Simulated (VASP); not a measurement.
MgO:

```
Mg O
1.0
     3.53414    0.00000    0.00000
    -1.76707    3.06066    0.00000
     0.00000    0.00000    4.06587
Mg O
2 2
Direct
  0.66667 0.33333 0.75000
  0.33333 0.66667 0.25000
  0.66667 0.33333 0.25000
  0.33333 0.66667 0.75000
```

This cell differs from its parent crystal: ratio of the length along z to the lengths across it x 0.96, volume and fractional coordinates fixed.

Base run:

```yaml
Program: VASP 6.6.1
Functional: LDA
Potentials_or_basis: VASP PAW LDA potentials, release 64 (Mg_sv, O)
Cutoff: 600 eV
k_mesh: 12 × 12 × 6
Occupations: gaussian, width 0.05 eV
Spin: no spin polarisation
```

Its results: band gap on the k mesh 3.39 eV, direct; pressure -3.0 GPa.

**Question.** The run is repeated on the same cell with these changes: potentials or basis from VASP PAW LDA potentials, release 64 (Mg_sv, O) to VASP PAW LDA potentials, release 64 (Mg, O); cutoff from 600 eV to 520 eV; further incar settings from ALGO = Normal; EDIFF = 1e-06; NBANDS = 24 to ALGO = Normal; EDIFF = 1e-06; NBANDS = 16; valence electrons from 32 to 16. What comes out?

**Answer.** Band gap on the k mesh 3.38 eV, direct; pressure -5.0 GPa.

Caveats: the cutoff is under 1.25 times the usual one of these potentials, so pressure, stress and relaxed cells hold a basis-set (Pulay) error (some runs).

A k mesh can miss the band edges.

Checking the settings:

A setting needs another look in one of the VASP runs behind these results (MgO, LDA, 12×12×6 mesh, Mg_sv). ENCUT = 600 eV leaves little margin over the default cutoff (ENMAX) of the Mg_sv potential. An incomplete basis shows most in the stress, where it acts as a false pressure (Pulay stress), and so also in a relaxed cell. The usual choice for stresses is about 1.3 times the largest ENMAX.

So the calculation was run again with this line in the INCAR, all else as before:

```
ENCUT = 650
```

|  | first run | second run |
| --- | --- | --- |
| pressure (GPa) | -2.96 | -3.29 |
| gap on the k mesh (eV) | 3.39 | 3.39 |

With the change the pressure falls by 0.33 GPa. As far as this setting goes, the second run's values are the better ones. The other settings and the input cell are as before, and weren't tested.

Both runs used VASP 6.6.1, the later one in a build with local bug fixes that don't change this comparison. The second took 36 s on one core of an Intel Xeon 6975P-C, on a shared host.

Launch command of the runs:

```sh
mpirun -np 1 vasp_std > vasp.out
```
